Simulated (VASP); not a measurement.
# Ba5Na4Al2O10 in VASP: notebook, part 2 of 2

VASP 6.6.1.

## (3) Single point, PBE

INCAR reads:

```
ALGO = Normal
EDIFF = 1E-6
ENCUT = 1000
GGA = PE
GGA_COMPAT = F
ISIF = 2
ISMEAR = -1
ISYM = 0
LASPH = T
LCHARG = T
LELF = T
LREAL = Auto
LVHAR = T
LWAVE = F
NBANDS = 92
NELM = 120
PREC = Accurate
SIGMA = 0.1172
```

KPOINTS reads:

```
k-points
0
Gamma
  1 1 1
```

POSCAR reads:

```
Ba5Na4Al2O10
1.0
    6.9327090000     -0.0765500000      0.0671430000
   -0.0765500000      7.2143380000     -0.0554530000
    0.0671430000     -0.0554530000      6.7389310000
Ba O Al Na
5 10 2 4
Direct
    0.7401424780      0.9252287396      0.1650036664
    0.3867033364      0.6656660584      0.8566497799
    0.9226152180      0.6928759011      0.8203658553
    0.4559839716      0.1197803406      0.6287178259
    0.9506603565      0.1459484708      0.6427884619
    0.1694331427      0.1020815784      0.3523326593
    0.6147085677      0.3771202052      0.8420227287
    0.0043004390      0.4675136874      0.4671444614
    0.4408273917      0.5407591037      0.3572685699
    0.2409786464      0.7756826366      0.5680811838
    0.6964136449      0.8508006932      0.6854869340
    0.6941176663      0.1832049894      0.3262223821
    0.4442470394     -0.0216454745      0.0284406554
    0.0849720511      0.7064760723      0.1731117204
    1.0556836920      0.0405994471      0.9713008771
    0.2048912930     -0.0231346967      0.1412556525
    0.2093813021      0.6014020029      0.3784860027
    0.7094698367      0.4870108808      0.1950875118
   -0.0312516412      0.2781422744      0.1753321339
    0.4005927460      0.2804355118      0.1784609446
    0.6580862177      0.5630907953      0.5431594701
```

Potentials or basis: VASP PAW PBE potentials, release 64 (Ba_sv, O_h, Al, Na_sv).

On the command line:

```sh
$ cat potpaw_PBE.64/Ba_sv/POTCAR potpaw_PBE.64/O_h/POTCAR potpaw_PBE.64/Al/POTCAR potpaw_PBE.64/Na_sv/POTCAR > POTCAR
$ mpirun -np 1 vasp_gam > vasp.out
```

OUTCAR:

```text
EDIFF = 1E-6
   ENCUT = 1000
   GGA = PE
   ISIF = 2
   ISMEAR = -1
   ISYM = 0
   LASPH = T
   LREAL = Auto
   NELM = 120
   PREC = Accurate

 ion  position               nearest neighbor table
   1  0.740  0.925  0.165-  12 2.17  13 2.31  15 2.65  14 2.90  19 2.97   3 3.11  18 3.17  16 3.24
                             2 3.70  16 3.74   5 3.87   4 3.92   5 4.11   4 4.41
   2  0.387  0.666  0.857-  10 2.37  13 2.55   7 2.64  11 2.75  21 2.90  14 2.97  16 3.19   3 3.24
                            17 3.49   4 3.66   1 3.70   3 3.72  17 3.74   4 4.24
   3  0.923  0.693  0.820-  11 2.18  14 2.65  21 2.78  10 2.82  15 2.83   8 2.91   7 3.09   1 3.11
                             2 3.24  18 3.26   5 3.50  16 3.54  17 3.61   2 3.72   5 4.11   4 4.73
   4  0.456  0.120  0.629-   7 2.57  11 2.62  12 2.64   6 2.75  13 2.89  10 2.90  20 3.30   5 3.43
                             5 3.51   2 3.66  16 3.86   1 3.92  16 3.98   2 4.24   1 4.41   3 4.73
   5  0.951  0.146  0.643-   6 2.47  15 2.48   8 2.64  11 2.75  12 2.82  19 3.31   4 3.43   3 3.50
                             4 3.51   1 3.87  16 3.97  16 4.04   3 4.11   1 4.11
   6  0.169  0.102  0.352-  16 1.69   5 2.47   4 2.75
   7  0.615  0.377  0.842-   4 2.57   2 2.64   3 3.09
   8  0.004  0.468  0.467-  17 1.80   5 2.64   3 2.91
   9  0.441  0.541  0.357-  17 1.68
  10  0.241  0.776  0.568-  17 1.79   2 2.37   3 2.82   4 2.90
  11  0.696  0.851  0.685-   3 2.18   4 2.62   2 2.75   5 2.75
  12  0.694  0.183  0.326-   1 2.17   4 2.64   5 2.82
  13  0.444  0.978  0.028-  16 1.81   1 2.31   2 2.55   4 2.89
  14  0.085  0.706  0.173-  17 1.83  16 2.12   3 2.65   1 2.90   2 2.97
  15  0.056  0.041  0.971-  16 1.64   5 2.48   1 2.65   3 2.83
  16  0.205  0.977  0.141-  15 1.64   6 1.69  13 1.81  14 2.12  20 2.56  17 3.17   2 3.19   1 3.24
                             3 3.54   1 3.74   4 3.86   5 3.97   4 3.98   5 4.04
  17  0.209  0.601  0.378-   9 1.68  10 1.79   8 1.80  14 1.83  16 3.17   2 3.49   3 3.61   2 3.74

  18  0.709  0.487  0.195-   1 3.17   3 3.26
  19  0.969  0.278  0.175-   1 2.97   5 3.31
  20  0.401  0.280  0.178-  16 2.56   4 3.30
  21  0.658  0.563  0.543-   3 2.78   2 2.90

IMPORTANT INFORMATION: All symmetrisations will be switched off!
NOSYMM: (Re-)initialisation of all symmetry stuff for point group C_1.

[... 137 lines left out ...]
   LEPSILON=     F    determine dielectric tensor
   LRPA    =     F    only Hartree local field effects (RPA)
 non-spin polarized calculation
  energy-cutoff  :     1000.00
  volume of cell :      336.95
 maximum number of plane-waves:     12104
 NGX is ok and might be reduce to    70
   NGX = 35   NGY = 37   NGZ = 35

 number of electron     151.9999995 magnetization

 Free energy of the ion-electron system (eV)
  ---------------------------------------------------
  ext. energy  EPLUGINS =         0.00000000
  ---------------------------------------------------
  free energy    TOTEN  =      -112.28294144 eV

  energy without entropy =     -112.28211736  energy(sigma->0) =     -112.28252940

 E-fermi :   3.7450     XC(G=0):  -9.6410

 val. band max:        2.6572968456   @ k =   0.0000   0.0000   0.0000
 cond. band min:       4.7605522023   @ k =   0.0000   0.0000   0.0000
 fundamental gap:      2.1032553566
 Fermi energy:         3.7449521591

 k-point     1 :       0.0000    0.0000    0.0000
  band No.  band energies     occupation
      1     -49.0949      2.00000
      2     -48.2820      2.00000
      3     -47.8552      2.00000
      4     -47.7944      2.00000
      5     -23.5565      2.00000
      6     -23.0842      2.00000
[... 80 lines left out ...]
     87       8.5484      0.00000
     88       8.6643      0.00000
 [bands above 88 left out]

------------------------ aborting loop because EDIFF is reached ----------------------------------------

  FORCE on cell =-STRESS in cart. coord.  units (eV):
  Direction    XX          YY          ZZ          XY          YZ          ZX
  --------------------------------------------------------------------------------------
  -------------------------------------------------------------------------------------
  Total       27.9800293     22.0116799     21.2864609     -9.2732664      5.0768002      7.2829972
  in kB      133.0417114    104.6629200    101.2145900    -44.0932786     24.1395811     34.6297855
  external PRESSURE =     112.9730738 kB  Pullay stress =       0.0000000 kB

 VOLUME and BASIS-vectors are now :
 -----------------------------------------------------------------------------
  energy-cutoff  :     1000.00
  volume of cell :      336.95
      direct lattice vectors                 reciprocal lattice vectors
     6.932709000 -0.076550000  0.067143000     0.144274342  0.001519915 -0.001424963
    -0.076550000  7.214338000 -0.055453000     0.001519915  0.138637637  0.001125671
     0.067143000 -0.055453000  6.738931000    -0.001424963  0.001125671  0.148414949

 POSITION                                       TOTAL-FORCE (eV/Angst)
 -----------------------------------------------------------------------------------
      5.07144      6.60910      1.11034         0.256189     -1.252893      1.138103
      2.68746      4.72523      5.76196         0.485887     -0.447006      0.135922
      6.39826      4.88252      5.55191         2.795087     -2.396949     -1.128971
      3.19425      0.79437      4.26086        -0.409588     -0.463102      0.027089
      6.62264      0.94450      4.38744        -0.353304      0.872983     -1.042587
      1.19047      0.70394      2.38006         0.606391      0.708547      0.132445
[... 13 lines left out ...]
      2.76771      1.98259      1.21398         0.884768     -0.131928     -0.243967
      4.55569      3.98183      3.67328         1.015474     -0.581302      0.586026
 -----------------------------------------------------------------------------------
    total drift:                                0.134371      0.065548      0.106132

  FREE ENERGIE OF THE ION-ELECTRON SYSTEM (eV)
  ---------------------------------------------------
  free  energy   TOTEN  =      -112.2829414360 eV

  energy  without entropy=     -112.2821173609  energy(sigma->0) =     -112.28252940
```

OSZICAR:

```text
N       E                     dE             d eps       ncg     rms          rms(c)
DAV:   1     0.260528223805E+04    0.26053E+04   -0.12970E+05   184   0.277E+03
DAV:   2     0.257538236358E+03   -0.23477E+04   -0.22433E+04   232   0.578E+02
DAV:   3    -0.117498281810E+03   -0.37504E+03   -0.36714E+03   264   0.217E+02
DAV:   4    -0.138448756259E+03   -0.20950E+02   -0.20822E+02   248   0.541E+01
DAV:   5    -0.139440369148E+03   -0.99161E+00   -0.99021E+00   288   0.108E+01    0.329E+01
DAV:   6    -0.112458362467E+03    0.26982E+02   -0.12980E+02   224   0.447E+01    0.176E+01
DAV:   7    -0.112718355901E+03   -0.25999E+00   -0.17784E+01   232   0.156E+01    0.898E+00
DAV:   8    -0.112327081837E+03    0.39127E+00   -0.20175E+00   256   0.631E+00    0.334E+00
DAV:   9    -0.112253892908E+03    0.73189E-01   -0.37987E-01   240   0.296E+00    0.940E-01
DAV:  10    -0.112272020664E+03   -0.18128E-01   -0.14231E-01   256   0.135E+00    0.487E-01
DAV:  11    -0.112278667722E+03   -0.66471E-02   -0.21639E-02   232   0.592E-01    0.249E-01
DAV:  12    -0.112281966240E+03   -0.32985E-02   -0.61466E-03   240   0.328E-01    0.984E-02
DAV:  13    -0.112282685967E+03   -0.71973E-03   -0.12671E-03   216   0.150E-01    0.538E-02
DAV:  14    -0.112282865716E+03   -0.17975E-03   -0.53952E-04   256   0.844E-02    0.353E-02
DAV:  15    -0.112282915644E+03   -0.49928E-04   -0.11365E-04   232   0.429E-02    0.175E-02
DAV:  16    -0.112282938095E+03   -0.22451E-04   -0.53400E-05   216   0.278E-02    0.974E-03
DAV:  17    -0.112282940809E+03   -0.27141E-05   -0.18621E-05   240   0.160E-02    0.602E-03
DAV:  18    -0.112282941436E+03   -0.62661E-06   -0.53753E-06   208   0.942E-03
   1 F= -.11228294E+03 E0= -.11228253E+03  d E =-.824075E-03
```

Run time: 2.7 min. Hardware: 1 thread of Intel Xeon Platinum 8375C at 2.90GHz (Ice Lake), shared host; peak memory 0.8 GiB.

What came out:

```
Free energy   : -112.2829 eV
Pressure      : 11.3 GPa
Largest force : 4.235 eV/Å
```

Forces in eV/Å, atoms in the order of the input:
```
Ba   0.256 -1.253  1.138
Ba   0.486 -0.447  0.136
Ba   2.795 -2.397 -1.129
Ba  -0.410 -0.463  0.027
Ba  -0.353  0.873 -1.043
O    0.606  0.709  0.132
O    0.741  1.046  0.442
O    0.010  0.026  0.309
O    0.273 -1.081 -2.232
O   -1.017  0.395  0.794
O   -1.522  1.052 -0.807
O   -0.409  1.703  1.508
O   -2.554  0.105  0.059
O    1.637  0.825 -0.669
O   -2.097  1.237 -2.232
Al   1.918 -3.473  1.483
Al  -2.735  1.963  1.536
Na  -0.001 -0.490 -0.261
Na   0.476  0.382  0.467
Na   0.885 -0.132 -0.244
Na   1.015 -0.581  0.586
```

Levels at points of the mesh, in eV from the Fermi level:
| k point | band 73 | band 74 | band 75 | band 76 | band 77 | band 78 | band 79 | band 80 |
| --- | --- | --- | --- | --- | --- | --- | --- | --- |
| (0.00, 0.00, 0.00) | -1.44 | -1.35 | -1.14 | -1.09 | 1.02 | 2.23 | 2.61 | 2.97 |

Caveat: the k points lie up to 0.93 Å⁻¹ apart, too coarse for converged energies, forces and pressures; the atoms stand as in a frame of molecular dynamics; spin-orbit coupling is left out, which moves the levels of the heavy elements.

## (4) Single point, PBE

INCAR reads:

```
SYSTEM = Ba5Na4Al2O10
ALGO = Normal ; EDIFF = 1E-6
ENCUT = 1000 ; GGA = PE
GGA_COMPAT = .FALSE. ; ISIF = 2
ISMEAR = -1 ; ISYM = 0
LASPH = .TRUE. ; LCHARG = .FALSE.
LREAL = Auto ; LWAVE = .FALSE.
NBANDS = 92 ; NELM = 120
PREC = Accurate ; SIGMA = 0.293
```

KPOINTS reads:

```
k-points
0
G
  1 1 1
  0 0 0
```

POSCAR reads:

```
Ba5Na4Al2O10
1.0
    6.9327090000     -0.0765500000      0.0671430000
   -0.0765500000      7.2143380000     -0.0554530000
    0.0671430000     -0.0554530000      6.7389310000
Ba O Al Na
5 10 2 4
Direct
    0.6150933033     -0.0413476027      0.1733905484
    0.3546791975      0.6722453053      0.9091150798
    0.8163477450      0.7745997402      0.8073850055
    0.3258506139      0.1505590880      0.7145021021
    0.8614211536      0.2229173349      0.6334411251
    1.1200166134      0.3426969221      0.2956405544
    0.5525827183      0.4785866686      0.8016118588
    0.0717183295      0.6399719672      0.5750643510
    0.4061409664      0.7152554340      0.2996838129
    0.0734362523      0.9704577132      0.4045301935
    0.5304947298      0.9018357732      0.7362039308
    0.5929434447      0.2221334523      0.4180474566
    0.3565404791      0.0765576794      0.1090076684
    0.0104406703      0.6499732441      0.1174407259
   -0.0240887723      0.0750859386      0.9380617093
    0.1024317535      0.0878576163      0.2023585630
    0.1566876275      0.7176828051      0.3603933899
    0.8638626099      0.5587173030      0.3776673516
    0.0270212727      0.4253587004      0.9233216851
    0.5409699234      0.3793132959      1.1522925100
    0.4669610177      0.5037985114      0.5046233557
```

Potentials or basis: VASP PAW PBE potentials, release 64 (Ba_sv, O_h, Al, Na_sv).

On the command line:

```sh
$ cat potpaw_PBE.64/Ba_sv/POTCAR potpaw_PBE.64/O_h/POTCAR potpaw_PBE.64/Al/POTCAR potpaw_PBE.64/Na_sv/POTCAR > POTCAR
$ mpirun -np 1 vasp_gam > vasp.out
```

OUTCAR:

```text
SYSTEM = Ba5Na4Al2O10
   EDIFF = 1E-6
   ENCUT = 1000
   GGA = PE
   ISIF = 2
   ISMEAR = -1
   ISYM = 0
   LASPH = .TRUE.
   LREAL = Auto
   NELM = 120
   PREC = Accurate

 ion  position               nearest neighbor table
   1  0.615  0.959  0.173-  13 2.06   9 2.41  12 2.50  11 3.04  15 3.05  20 3.10   3 3.10   2 3.25
                            16 3.49  16 3.69  17 3.79   4 4.00   5 4.01   4 4.35   5 4.43   3 4.74
   2  0.355  0.672  0.909-   7 2.09  11 2.35   9 2.68  14 2.75  19 2.86   8 3.02  20 3.02  21 3.06
                             1 3.25  17 3.33   3 3.33   4 3.72   3 3.90   4 3.97  16 3.98  17 3.99
   3  0.816  0.775  0.807-  11 2.27   8 2.54  15 2.56  14 2.69   7 2.78  19 3.06   1 3.10  18 3.28
                             2 3.33   5 3.46  17 3.81   2 3.90  16 3.99   5 4.15   4 4.45   4 4.46
   4  0.326  0.151  0.715-  11 2.32  13 2.73  12 2.74   7 2.87  15 2.88  10 3.01  21 3.07  19 3.19
                             5 3.33  16 3.64   2 3.72   5 3.77  16 3.83   2 3.97   1 4.00   1 4.35
   5  0.861  0.223  0.633-  12 2.38  15 2.48  19 2.68  10 2.79  18 3.00   6 3.00   7 3.05   4 3.33
                            16 3.46   3 3.46   4 3.77   1 4.01   3 4.15   1 4.43
   6  0.120  0.343  0.296-  16 1.94   5 3.00
   7  0.553  0.479  0.802-   2 2.09   3 2.78   4 2.87   5 3.05
[... 189 lines left out ...]
      5     -23.7332      2.00000
      6     -23.2693      2.00000
[... 80 lines left out ...]
     87       8.4260      0.00000
     88       8.5830      0.00000
 [bands above 88 left out]

------------------------ aborting loop because EDIFF is reached ----------------------------------------

  FORCE on cell =-STRESS in cart. coord.  units (eV):
  Direction    XX          YY          ZZ          XY          YZ          ZX
  --------------------------------------------------------------------------------------
  -------------------------------------------------------------------------------------
  Total       31.0672961     30.2295203     20.9019259     -8.0084753     -4.4456465     -1.2580715
  in kB      147.7212981    143.7377735     99.3861716    -38.0793475    -21.1385205     -5.9819803
  external PRESSURE =     130.2817477 kB  Pullay stress =       0.0000000 kB

 VOLUME and BASIS-vectors are now :
 -----------------------------------------------------------------------------
  energy-cutoff  :     1000.00
  volume of cell :      336.95
      direct lattice vectors                 reciprocal lattice vectors
     6.932709000 -0.076550000  0.067143000     0.144274342  0.001519915 -0.001424963
    -0.076550000  7.214338000 -0.055453000     0.001519915  0.138637637  0.001125671
     0.067143000 -0.055453000  6.738931000    -0.001424963  0.001125671  0.148414949

 POSITION                                       TOTAL-FORCE (eV/Angst)
 -----------------------------------------------------------------------------------
      4.20252      6.85934      1.15661         4.175717     -0.411845      2.752856
      2.46847      4.77224      6.11300        -5.264802      3.152489      1.435904
      5.65442      5.48096      5.45277         3.129396     -1.267981     -0.279852
      2.29548      1.02162      4.82851         0.297571     -0.023792     -0.707096
      5.99745      1.50713      4.31419        -0.830008     -0.115856     -2.021929
      0.82566      2.44675      1.98136        -0.734748     -1.999957     -0.136047
[... 13 lines left out ...]
      3.73158      2.68664      1.04158        -0.711248     -0.368642     -0.449458
      3.23262      3.57084      3.40404        -0.668305     -0.198484     -0.363217
 -----------------------------------------------------------------------------------
    total drift:                                0.076266      0.170685      0.182309

  FREE ENERGIE OF THE ION-ELECTRON SYSTEM (eV)
  ---------------------------------------------------
  free  energy   TOTEN  =      -108.2486332934 eV

  energy  without entropy=     -107.9017645919  energy(sigma->0) =     -108.07519894
```

It took 4 min on 1 thread of Intel Xeon Platinum 8375C at 2.90GHz (Ice Lake), shared host; peak memory 0.8 GiB.

Results:

| Quantity | Value |
| --- | --- |
| Free energy | -108.2486 eV |
| Pressure | 13.0 GPa |
| Largest force | 6.932 eV/Å |

Forces on the atoms (eV/Å):
```
Ba   4.176 -0.412  2.753
Ba  -5.265  3.152  1.436
Ba   3.129 -1.268 -0.280
Ba   0.298 -0.024 -0.707
Ba  -0.830 -0.116 -2.022
O   -0.735 -2.000 -0.136
O    3.877 -3.913 -0.501
O   -0.152 -1.508  3.435
O   -0.426 -1.036  0.164
O   -0.770 -3.041  2.632
O    0.017  1.141 -0.800
O    0.461  0.583  0.654
O   -5.003  1.937 -2.002
O    0.172  1.995  1.398
O    0.383  0.593  2.038
Al   2.484  4.836 -4.301
Al   1.326  1.769 -3.557
Na  -1.821 -1.539 -0.949
Na   0.058 -0.583  1.558
Na  -0.711 -0.369 -0.449
Na  -0.668 -0.198 -0.363
```

Caveat: the k points lie up to 0.93 Å⁻¹ apart, too coarse for converged energies, forces and pressures; the atoms stand as in a frame of molecular dynamics; so wide a smearing shifts energies and pressures; spin-orbit coupling is left out, which moves the levels of the heavy elements.

## (5) The runs side by side

```tsv
cell	smearing	pressure (GPa)	largest force (eV/Å)
as given, atomic positions A	fermi-dirac 0.05 eV	9.4	2.00
as given, atomic positions B	fermi-dirac 0.1172 eV	11.3	4.24
as given, atomic positions C	fermi-dirac 0.293 eV	13.0	6.93
```

Alike in all rows: task single point; level PBE; potentials or basis VASP PAW PBE potentials, release 64 (Ba_sv, O_h, Al, Na_sv); no spin polarisation; k mesh 1 × 1 × 1; cutoff (eV) 1000.

Caveats: all runs use coarse meshes; the atoms stand as in a frame of molecular dynamics; spin-orbit coupling is left out, which moves the levels of the heavy elements; so wide a smearing shifts energies and pressures (at least some runs).

Absolute energies hang on the potentials; compare differences alone.

Refining the calculation:

There is a fault in the input of the VASP runs behind these results. LREAL evaluates the projectors on a real-space grid. That approximation is meant to save time in large cells, and LREAL = .FALSE. avoids its error.

Each run in the table below was done again with the change shown and all else as before.

| run | change | quantity | first run | second run |
| --- | --- | --- | --- | --- |
| step 3: Ba5Na4Al2O10, PBE, 1×1×1 mesh, LELF .TRUE., LVHAR .TRUE., SIGMA 0.1172 | LREAL Auto → .FALSE. | pressure (GPa) | 11.30 | 11.91 |
| step 4: Ba5Na4Al2O10, PBE, 1×1×1 mesh, SIGMA 0.293 | LREAL Auto → .FALSE. | pressure (GPa) | 13.03 | 13.64 |
| Ba5Na4Al2O10, PBE, 1×1×1 mesh, SIGMA 0.05; its input isn't in this part, but step 5 uses its results | LREAL Auto → .FALSE. | pressure (GPa) | 9.45 | 10.02 |

As far as this setting goes, the second runs' values are the better ones. The other settings and the input cells are as before, and weren't tested. What the text above works out from the first values needs another look.

All runs used VASP 6.6.1, the later ones in a build with local bug fixes that don't change this comparison. The second runs took 117 s to 134 s each on one core of an Intel Xeon, on a shared host.
